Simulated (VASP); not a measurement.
# Selenium: a GW gap and what it depends on, part 2 of 2

Aim: test the GW correction to the gap of Selenium. The starting structure is a measured crystal structure from the Crystallography Open Database. Cell and atoms stay as given.

VASP 6.6.1.

Results so far: G0W0 (response cutoff 100 eV, 3×3×3 mesh) 2.07 eV; G0W0 (response cutoff 160 eV, 3×3×3 mesh) 2.12 eV; G0W0 (response cutoff 240 eV, 3×3×3 mesh) 2.15 eV.

## Step 5: GW0 with iterated eigenvalues (response cutoff 160 eV, 3×3×3 mesh)

Level of this step: evGW0 on LDA; plane waves and PAW (Se_GW) (VASP).

It reads the orbitals and their derivatives (WAVECAR and WAVEDER) of a run with the empty bands, which follows a ground-state run; neither is shown.

Contents of INCAR:

```
SYSTEM = Se
PREC = Accurate
ENCUT = 300
ISMEAR = 0
SIGMA = 0.01
LREAL = .FALSE.
GGA = CA
NBANDS = 376
ALGO = EVGW0
NELMGW = 4
ENCUTGW = 160
NOMEGA = 40
PRECFOCK = Fast
NBANDSGW = 20
LWAVE = .FALSE.
LCHARG = .FALSE.
```

Contents of POSCAR:

```
Se
1.0
    4.3662000000      0.0000000000      0.0000000000
   -2.1831000000      3.7812401180      0.0000000000
    0.0000000000      0.0000000000      4.9536000000
Se
3
Direct
    0.7746000000      0.7746000000      0.0000000000
    0.0000000000      0.2254000000      0.6666666667
    0.2254000000      0.0000000000      0.3333333333
```

Contents of KPOINTS:

```
Automatic mesh
0
Gamma
3 3 3
0 0 0
```

Potentials, in the order of the species: Se_GW (LDA family, release 64).

Command:

```
mpirun -np 4 vasp_std
```

Output:

```text
[banner, memory and clock lines left out]
running    4 mpi-ranks, on    1 nodes
[...]
[... a notice as in an earlier step ...]

 LDA part: xc-table for (Slater(with rela. corr.)+CA(PZ))
 , standard interpolation
 found WAVECAR, reading the header
 POSCAR, INCAR and KPOINTS ok, starting setup
[...]
reading WAVECAR
 the WAVECAR file was read successfully
 initial charge from wavefunction
 available memory per node:     71.66 GB, setting MAXMEM to     73380

 The Fermi energy was updated, please check that it is located mid-gap
 values below the HOMO (VB) or above the LUMO (CB) will cause erroneous energies
 E-fermi :   3.1311

 calculate exact exchange contribution
 the WAVEDER file was read successfully
energies w=
    0.000    0.000    0.581    0.000    1.158    0.000    1.728    0.000
    2.290    0.000    2.840    0.000    3.378    0.000    3.904    0.000
    4.419    0.000    4.923    0.000    5.418    0.000    5.906    0.000
[...]
total number of BLAS operations        949.33 Gflops
NQ=   3    0.3333    0.3333    0.0000,
|.........|.........|.........|.........|.........|.........|.........|.........
 performed       1180000 updates of chi_q(r,r)
 total number of BLAS operations       1307.93 Gflops
NQ=   4    0.0000    0.0000    0.3333,
|.........|.........|.........|.........|.........|.........|.........|.........
 performed       1553000 updates of chi_q(r,r)
 total number of BLAS operations       1758.22 Gflops
NQ=   5    0.3333    0.0000    0.3333,
|.........|.........|.........|.........|.........|.........|.........|.........
 performed       2137000 updates of chi_q(r,r)
 total number of BLAS operations       2426.28 Gflops
NQ=   6    0.0000    0.3333    0.3333,
|.........|.........|.........|.........|.........|.........|.........|.........
 performed       2721000 updates of chi_q(r,r)
 total number of BLAS operations       3094.34 Gflops
NQ=   7    0.3333    0.3333    0.3333,
|.........|.........|.........|.........|.........|.........|.........|.........
 performed       3124000 updates of chi_q(r,r)
 total number of BLAS operations       3534.37 Gflops
 resolving degeneracies of screened two electron integrals

 calculate QP shifts <psi_nk| G(iteration)W_0 |psi_nk>: iteration 4
 entering main loop
```

Wall time 2.1 min (4 MPI ranks of AMD EPYC 9R45, shared host); peak memory 1.1 GiB; 8.5 min of CPU time.

Parts of OUTCAR (step 5):

```text
 QP shifts <psi_nk| G(iteration)W_0 |psi_nk>: iteration 2
 k-point   1 :       0.0000    0.0000    0.0000
  band No. old QP-enery  QP-energies   sigma(KS)   T+V_ion+V_H  V^pw_x(r,r')   Z            occupation Imag(sigma)
    ...
      6      -1.5757      -1.6714     -12.1478      10.4365     -14.4806       0.7062       2.0000       0.2573
      7       0.1314       0.0239     -12.1938      12.1711     -14.5784       0.6976       2.0000       0.1983
      8       0.1314       0.0239     -12.1938      12.1711     -14.5784       0.6976       2.0000       0.1983
      9       1.7827       1.6885     -12.7622      14.4131     -14.6212       0.7142       2.0000       0.1293
     10       4.8469       4.9055     -11.4589      16.3875      -7.3077       0.7172       0.0000      -0.1567
     11       4.8469       4.9055     -11.4589      16.3875      -7.3077       0.7172       0.0000      -0.1567
     12       5.1157       5.1765     -11.0764      16.2768      -6.8493       0.7175       0.0000      -0.1609
     13       8.8831       8.9357      -8.3879      17.3396      -3.8773       0.7675       0.0000      -0.2025
    ...

 QP shifts <psi_nk| G(iteration)W_0 |psi_nk>: iteration 3
 k-point   1 :       0.0000    0.0000    0.0000
  band No. old QP-enery  QP-energies   sigma(KS)   T+V_ion+V_H  V^pw_x(r,r')   Z            occupation Imag(sigma)
    ...
      6      -1.6702      -1.8114     -12.3052      10.4365     -14.4806       0.7115       2.0000       0.2222
      7       0.0239       0.0000     -12.1814      12.1711     -14.5784       0.6978       2.0000       0.2005
      8       0.0239       0.0000     -12.1814      12.1711     -14.5784       0.6978       2.0000       0.2005
      9       1.6885       1.6687     -12.7523      14.4131     -14.6212       0.7144       2.0000       0.1301
     10       4.9055       4.9136     -11.4707      16.3875      -7.3077       0.7169       0.0000      -0.1574
     11       4.9055       4.9136     -11.4707      16.3875      -7.3077       0.7169       0.0000      -0.1574
     12       5.1765       5.1856     -11.0877      16.2768      -6.8493       0.7178       0.0000      -0.1618
     13       8.9357       8.9436      -8.3937      17.3396      -3.8773       0.7676       0.0000      -0.2030
    ...

 QP shifts <psi_nk| G(iteration)W_0 |psi_nk>: iteration 4
 k-point   1 :       0.0000    0.0000    0.0000
  band No. old QP-enery  QP-energies   sigma(KS)   T+V_ion+V_H  V^pw_x(r,r')   Z            occupation Imag(sigma)
    ...
      6      -1.8114      -1.7081     -12.1017      10.4365     -14.4806       0.7066       2.0000       0.2738
      7       0.0000      -0.0054     -12.1789      12.1711     -14.5784       0.6979       2.0000       0.2010
      8       0.0000      -0.0054     -12.1789      12.1711     -14.5784       0.6979       2.0000       0.2010
      9       1.6687       1.6642     -12.7506      14.4131     -14.6212       0.7145       2.0000       0.1302
     10       4.9136       4.9144     -11.4729      16.3875      -7.3077       0.7169       0.0000      -0.1576
     11       4.9136       4.9144     -11.4729      16.3875      -7.3077       0.7169       0.0000      -0.1576
     12       5.1856       5.1866     -11.0898      16.2768      -6.8493       0.7178       0.0000      -0.1620
     13       8.9436       8.9447      -8.3946      17.3396      -3.8773       0.7675       0.0000      -0.2030
    ...

[... 3 parts as in an earlier step ...]

[... 1 further part left out ...]
[key lines of the parts left out:]
E-fermi :   3.1311
```

GW0 with iterated eigenvalues (response cutoff 160 eV, 3×3×3 mesh): the quasiparticle gap on this mesh is 2.269 eV, +0.898 eV from the LDA gap on the same points, with 376 bands.

## Step 6: G0W0 (response cutoff 100 eV, 4×4×3 mesh)

It reads the orbitals and their derivatives (WAVECAR and WAVEDER) of a run with the empty bands, which follows a ground-state run; neither is shown.

Changes to INCAR since step 5:

```diff
@@ -7,6 +7,6 @@
 GGA = CA
-NBANDS = 376
+NBANDS = 188
 ALGO = EVGW0
-NELMGW = 4
-ENCUTGW = 160
+NELMGW = 1
+ENCUTGW = 100
 NOMEGA = 40
```

POSCAR is that of step 5.

Contents of KPOINTS:

```
Automatic mesh
0
Gamma
4 4 3
0 0 0
```

Command:

```
mpirun -np 4 vasp_std
```

Output:

```text
[banner, memory and clock lines left out]
running    4 mpi-ranks, on    1 nodes
[...]
[... a notice as in an earlier step ...]

 LDA part: xc-table for (Slater(with rela. corr.)+CA(PZ))
 , standard interpolation
 found WAVECAR, reading the header
 POSCAR, INCAR and KPOINTS ok, starting setup
[...]
reading WAVECAR
 the WAVECAR file was read successfully
 initial charge from wavefunction
 available memory per node:     71.55 GB, setting MAXMEM to     73268

 The Fermi energy was updated, please check that it is located mid-gap
 values below the HOMO (VB) or above the LUMO (CB) will cause erroneous energies
 E-fermi :   3.0843

 calculate exact exchange contribution
 the WAVEDER file was read successfully
energies w=
    0.000    0.000    0.624    0.000    1.244    0.000    1.857    0.000
    2.460    0.000    3.051    0.000    3.630    0.000    4.195    0.000
    4.748    0.000    5.290    0.000    5.822    0.000    6.347    0.000
[...]
total number of BLAS operations        380.35 Gflops
NQ=   5    0.0000    0.0000    0.3333,
|.........|.........|.........|.........|.........|.........|.........|.........
 performed       1666000 updates of chi_q(r,r)
 total number of BLAS operations        465.40 Gflops
NQ=   6    0.2500    0.0000    0.3333,
|.........|.........|.........|.........|.........|.........|.........|.........
 performed       2136000 updates of chi_q(r,r)
 total number of BLAS operations        598.44 Gflops
NQ=   7    0.0000    0.2500    0.3333,
|.........|.........|.........|.........|.........|.........|.........|.........
 performed       2606000 updates of chi_q(r,r)
 total number of BLAS operations        731.47 Gflops
NQ=   8    0.5000    0.0000    0.3333,
|.........|.........|.........|.........|.........|.........|.........|.........
 performed       3076000 updates of chi_q(r,r)
 total number of BLAS operations        858.90 Gflops
NQ=   9    0.2500    0.2500    0.3333,
|.........|.........|.........|.........|.........|.........|.........|.........
 performed       3591000 updates of chi_q(r,r)
 total number of BLAS operations       1000.08 Gflops
 resolving degeneracies of screened two electron integrals

 calculate QP shifts <psi_nk| G(iteration)W_0 |psi_nk>: iteration 1
 entering main loop
```

Run time: 23 s. Hardware: 4 MPI ranks; peak memory 0.66 GiB.

OUTCAR, selected parts (step 6):

```text
 QP shifts <psi_nk| G(iteration)W_0 |psi_nk>: iteration 1
 for sc-GW calculations column KS-energies equals QP-energies in previous step
 and V_xc(KS)=  KS-energies - (<T + V_ion + V_H > + <T+V_H+V_ion>^1  + <V_x>^1)
 k-point   1 :       0.0000    0.0000    0.0000
  band No.  KS-energies  QP-energies   sigma(KS)   V_xc(KS)     V^pw_x(r,r')   Z            occupation Imag(sigma)
    ...
      6      -1.1322      -1.4150     -11.9709     -11.5702     -14.4788       0.7058       2.0000       0.3015
      7       0.6115       0.2909     -12.0153     -11.5560     -14.5136       0.6981       2.0000       0.2221
      8       0.6115       0.2909     -12.0153     -11.5560     -14.5136       0.6981       2.0000       0.2221
      9       2.2623       1.9767     -12.5456     -12.1474     -14.5283       0.7171       2.0000       0.1469
     10       4.4536       5.0293     -11.1327     -11.9342      -7.3570       0.7182       0.0000      -0.1218
     11       4.4536       5.0293     -11.1327     -11.9342      -7.3570       0.7182       0.0000      -0.1218
     12       4.7484       5.2842     -10.7822     -11.5265      -6.9153       0.7198       0.0000      -0.1286
     13       8.5324       8.9979      -8.2038      -8.8060      -3.8906       0.7730       0.0000      -0.1791
    ...

[... 1 part as in an earlier step ...]

[... 2 further parts left out ...]
[key lines of the parts left out:]
E-fermi :   3.0843
```

G0W0 (response cutoff 100 eV, 4×4×3 mesh): the quasiparticle gap on this mesh is 2.168 eV, +0.708 eV from the LDA gap on the same points, with 188 bands.

## Step 7: G0W0 (response cutoff 100 eV, 3×3×3 mesh, 7 empty bands)

It reads the orbitals and their derivatives (WAVECAR and WAVEDER) of a run with the empty bands, which follows a ground-state run; neither is shown.

Changes to INCAR since step 6:

```diff
@@ -7,3 +7,3 @@
 GGA = CA
-NBANDS = 188
+NBANDS = 16
 ALGO = EVGW0
@@ -13,3 +13,3 @@
 PRECFOCK = Fast
-NBANDSGW = 20
+NBANDSGW = 16
 LWAVE = .FALSE.
```

POSCAR is that of step 6.

Contents of KPOINTS:

```
Automatic mesh
0
Gamma
3 3 3
0 0 0
```

Command:

```
mpirun -np 4 vasp_std
```

Output:

```text
[banner, memory and clock lines left out]
running    4 mpi-ranks, on    1 nodes
[...]
[... a notice as in an earlier step ...]

 LDA part: xc-table for (Slater(with rela. corr.)+CA(PZ))
 , standard interpolation
 found WAVECAR, reading the header
 POSCAR, INCAR and KPOINTS ok, starting setup
[...]
reading WAVECAR
 the WAVECAR file was read successfully
 initial charge from wavefunction
 available memory per node:     71.62 GB, setting MAXMEM to     73337

 The Fermi energy was updated, please check that it is located mid-gap
 values below the HOMO (VB) or above the LUMO (CB) will cause erroneous energies
 E-fermi :   3.1311

 calculate exact exchange contribution
 the WAVEDER file was read successfully
energies w=
    0.000    0.000    0.570    0.000    1.137    0.000    1.698    0.000
    2.249    0.000    2.790    0.000    3.319    0.000    3.836    0.000
    4.341    0.000    4.837    0.000    5.323    0.000    5.803    0.000
[...]
total number of BLAS operations          7.13 Gflops
NQ=   3    0.3333    0.3333    0.0000,
|.........|.........|.........|.........|.........|.........|.........|.........
 performed         31000 updates of chi_q(r,r)
 total number of BLAS operations          9.07 Gflops
NQ=   4    0.0000    0.0000    0.3333,
|.........|.........|.........|.........|.........|.........|.........|.........
 performed         41000 updates of chi_q(r,r)
 total number of BLAS operations         12.10 Gflops
NQ=   5    0.3333    0.0000    0.3333,
|.........|.........|.........|.........|.........|.........|.........|.........
 performed         58000 updates of chi_q(r,r)
 total number of BLAS operations         16.81 Gflops
NQ=   6    0.0000    0.3333    0.3333,
|.........|.........|.........|.........|.........|.........|.........|.........
 performed         75000 updates of chi_q(r,r)
 total number of BLAS operations         21.53 Gflops
NQ=   7    0.3333    0.3333    0.3333,
|.........|.........|.........|.........|.........|.........|.........|.........
 performed         86000 updates of chi_q(r,r)
 total number of BLAS operations         24.50 Gflops
 resolving degeneracies of screened two electron integrals

 calculate QP shifts <psi_nk| G(iteration)W_0 |psi_nk>: iteration 1
 entering main loop
```

It took 2.4 s on 4 MPI ranks; peak memory 0.48 GiB; 8 s of CPU time.

From OUTCAR (step 7):

```text
 QP shifts <psi_nk| G(iteration)W_0 |psi_nk>: iteration 1
 for sc-GW calculations column KS-energies equals QP-energies in previous step
 and V_xc(KS)=  KS-energies - (<T + V_ion + V_H > + <T+V_H+V_ion>^1  + <V_x>^1)
 k-point   1 :       0.0000    0.0000    0.0000
  band No.  KS-energies  QP-energies   sigma(KS)   V_xc(KS)     V^pw_x(r,r')   Z            occupation Imag(sigma)
    ...
      6      -1.1317      -0.6042     -10.8114     -11.5683     -14.4806       0.6970       2.0000       0.3347
      7       0.6142       1.1885     -10.7240     -11.5570     -14.5784       0.6895       2.0000       0.2468
      8       0.6142       1.1885     -10.7240     -11.5570     -14.5784       0.6895       2.0000       0.2468
      9       2.2647       2.9850     -11.1424     -12.1483     -14.6212       0.7160       2.0000       0.1548
     10       4.4541       6.2434      -9.4594     -11.9335      -7.3077       0.7232       0.0000      -0.1473
     11       4.4541       6.2434      -9.4594     -11.9335      -7.3077       0.7232       0.0000      -0.1473
     12       4.7520       6.4982      -9.1046     -11.5248      -6.8493       0.7215       0.0000      -0.1479
     13       8.5336      10.7849      -6.0376      -8.8060      -3.8773       0.8132       0.0000      -0.1591
    ...

[... 1 part as in an earlier step ...]

[... 2 further parts left out ...]
[key lines of the parts left out:]
E-fermi :   3.1311
```

G0W0 (response cutoff 100 eV, 3×3×3 mesh, 7 empty bands): the quasiparticle gap on this mesh is 2.171 eV, +0.800 eV from the LDA gap on the same points, with 16 bands.

## Step 8: The runs compared

```
                                                               run  LDA gap on the mesh (eV)  GW gap (eV)  correction (eV)  bands
                         G0W0 (response cutoff 100 eV, 3×3×3 mesh)                     1.371        2.065            0.694    188
                         G0W0 (response cutoff 160 eV, 3×3×3 mesh)                     1.371        2.123            0.752    376
                         G0W0 (response cutoff 240 eV, 3×3×3 mesh)                     1.371        2.151             0.78    692
GW0 with iterated eigenvalues (response cutoff 160 eV, 3×3×3 mesh)                     1.371        2.269            0.898    376
                         G0W0 (response cutoff 100 eV, 4×4×3 mesh)                     1.459        2.168            0.708    188
          G0W0 (response cutoff 100 eV, 3×3×3 mesh, 7 empty bands)                     1.371        2.171              0.8     16
```

## Step 9: Results

```json
{
 "gap, G0W0 (response cutoff 100 eV, 3×3×3 mesh)": "2.065 eV",
 "gap, G0W0 (response cutoff 160 eV, 3×3×3 mesh)": "2.123 eV",
 "gap, G0W0 (response cutoff 240 eV, 3×3×3 mesh)": "2.151 eV",
 "gap, GW0 with iterated eigenvalues (response cutoff 160 eV, 3×3×3 mesh)": "2.269 eV",
 "gap, G0W0 (response cutoff 100 eV, 4×4×3 mesh)": "2.168 eV",
 "gap, G0W0 (response cutoff 100 eV, 3×3×3 mesh, 7 empty bands)": "2.171 eV"
}
```

**Reading.** The correction to the LDA gap of Selenium is +0.694 eV at a response cutoff of 100 eV, +0.752 eV at a response cutoff of 160 eV, +0.780 eV at a response cutoff of 240 eV. The number of bands rises with the cutoff. On a 4×4×3 mesh in place of 3×3×3 the correction is +0.708 eV against +0.694 eV. The LDA gap lies between other k-points on the two meshes (0.2500 0.2500 0.3333 to 0.0000 0.0000 0.3333 against 0.0000 0.3333 0.3333 to 0.0000 0.0000 0.3333), so the two corrections belong to different transitions. Iterating the eigenvalues in G raises the gap by +0.146 eV. With 7 empty bands alone, a slip made on purpose, the correction is +0.800 eV against +0.694 eV. Errors of the two band edges can cancel in a gap, so a value close to the better runs would prove nothing. From a response cutoff of 160 to 240 eV the correction still moves by +0.028 eV, so cutoff and bands aren't shown to be converged. The LDA gap along the bands, from another run on this structure, is 0.911 eV. On the 3×3×3 mesh it is 1.371 eV, so this mesh misses the band edges. On the 4×4×3 mesh it is 1.459 eV, so this mesh misses the band edges. Further runs on this material are not shown.

## Rerun on a finer frequency grid

The frequency grid of the run of step 5 drew no warning, which doesn't mean that it is fine enough. The input set NOMEGA = 40 and nothing else about the grid, which reaches 199 eV with a spacing of 0.57 eV near 10 eV. A coarse grid also brings a wide broadening, because the default CSHIFT goes as OMEGAMAX/NOMEGA, and that shifts the quasiparticle levels.

The rerun takes more frequencies, sets the end of the grid's dense part (OMEGAMAX), and fixes CSHIFT so that grid and broadening can be tested one at a time. After a fresh ground state and empty bands, the GW step runs with these changes:

```diff
-NOMEGA = 40
+NOMEGA = 384
+MAXMEM = 1400
+OMEGAMAX = 30
+CSHIFT = 0.2
```

MAXMEM only caps each rank's memory. Started by `mpirun -np 8 vasp_std`, it gives these band edges in OUTCAR:

```text
 k-point   6 :       0.0000    0.3333    0.3333
  band No. old QP-enery  QP-energies   sigma(KS)   T+V_ion+V_H  V^pw_x(r,r')   Z            occupation Imag(sigma)
    ...
      9       1.9818       1.9788     -12.9194      14.8970     -14.2540       0.7243       2.0000       0.0262
    ...
 k-point   4 :       0.0000    0.0000    0.3333
  band No. old QP-enery  QP-energies   sigma(KS)   T+V_ion+V_H  V^pw_x(r,r')   Z            occupation Imag(sigma)
    ...
     10       4.1952       4.1960     -10.5912      14.7875      -6.7468       0.7384       0.0000      -0.0616
```

The series that tests it:

| run | NOMEGA | OMEGAMAX (eV) | CSHIFT (eV) | spacing near 10 eV (eV) | gap (eV) | wall time |
| --- | --- | --- | --- | --- | --- | --- |
| first run | 40 | default | default | 0.57 | 2.269 | 2.1 min |
| the same again | 40 | default | default | 0.57 | 2.269 | 2.9 min |
| test | 192 | 30 | 0.4 | 0.30 | 2.246 | 4.2 min |
| test | 192 | 30 | 0.2 | 0.30 | 2.216 | 6.7 min |
| rerun | 384 | 30 | 0.2 | 0.15 | 2.217 | 7.7 min |

Doubling the grid from 192 to 384 points moves the gap by 2 meV. Halving the broadening from 0.4 to 0.2 eV moves it by 31 meV. That leaves about 0.03 eV of doubt from the frequency integration. Differences are taken before rounding. The first run was on 4 MPI ranks of AMD EPYC 9R45 (Zen 5), shared host. The new runs used another build of VASP 6.6.1, on 8 MPI ranks of AMD EPYC (Zen 3) in a virtual machine, shared host.

Each of these GW runs was repeated in this way:

| run | first gap (eV) | rerun (eV) | change (eV) | direct gap (eV) | NOMEGA | last doubling (eV) | wall time, on various hosts |
| --- | --- | --- | --- | --- | --- | --- | --- |
| G0W0 on LDA, 16 bands, ENCUTGW 100 eV, 3×3×3 mesh (step 7) | 2.171 | 2.150 | -0.022 | 2.381 → 2.360 | 40 → 384 | +0.010 | 2.4 s (4 ranks) → 28 s (4 ranks) |
| G0W0 on LDA, 188 bands, ENCUTGW 100 eV, 3×3×3 mesh | 2.065 | 2.024 | -0.042 | 2.259 → 2.220 | 40 → 384 | +0.001 | 11 s (4 ranks) → 51 s (4 ranks) |
| G0W0 on LDA, 376 bands, ENCUTGW 160 eV, 3×3×3 mesh | 2.123 | 2.079 | -0.044 | 2.300 → 2.259 | 40 → 384 | -0.001 | 34 s (4 ranks) → 2.1 min (8 ranks) |
| evGW0 on LDA, 376 bands, ENCUTGW 160 eV, 3×3×3 mesh (step 5) | 2.269 | 2.217 | -0.051 | 2.437 → 2.388 | 40 → 384 | +0.002 | 2.1 min (4 ranks) → 7.7 min (8 ranks) |
| G0W0 on LDA, 692 bands, ENCUTGW 240 eV, 3×3×3 mesh | 2.151 | 2.104 | -0.047 | 2.320 → 2.276 | 40 → 384 | -0.002 | 2.4 min (4 ranks) → 8.3 min (21 ranks) |
| G0W0 on LDA, 188 bands, ENCUTGW 100 eV, 4×4×3 mesh (step 6) | 2.168 | 2.137 | -0.031 | 2.628 → 2.596 | 40 → 384 | +0.001 | 23 s (4 ranks) → 84 s (4 ranks) |

The coarse grids put every gap too high, by 0.02 to 0.05 eV. The reruns' values replace them. Differences between these gaps change by up to 0.030 eV. Any other number above that rests on the quasiparticle levels is still that of the coarse grid. The reruns keep the bands, response cutoff and k mesh of the first, so they say nothing about convergence in those.

[Lines on the potential files, build, host, timing and source positions are cut from VASP's logs without a mark.]

[Logs are printed without paths, hosts, clocks, repeated set-up lines and the standing remarks that a program may print on its own settings, such as how far it seeks lower states.]

[Hosts, paths, dates, database ids (printed as entryN), source tags and the programs' standing remarks are cut or masked in the printed files.]
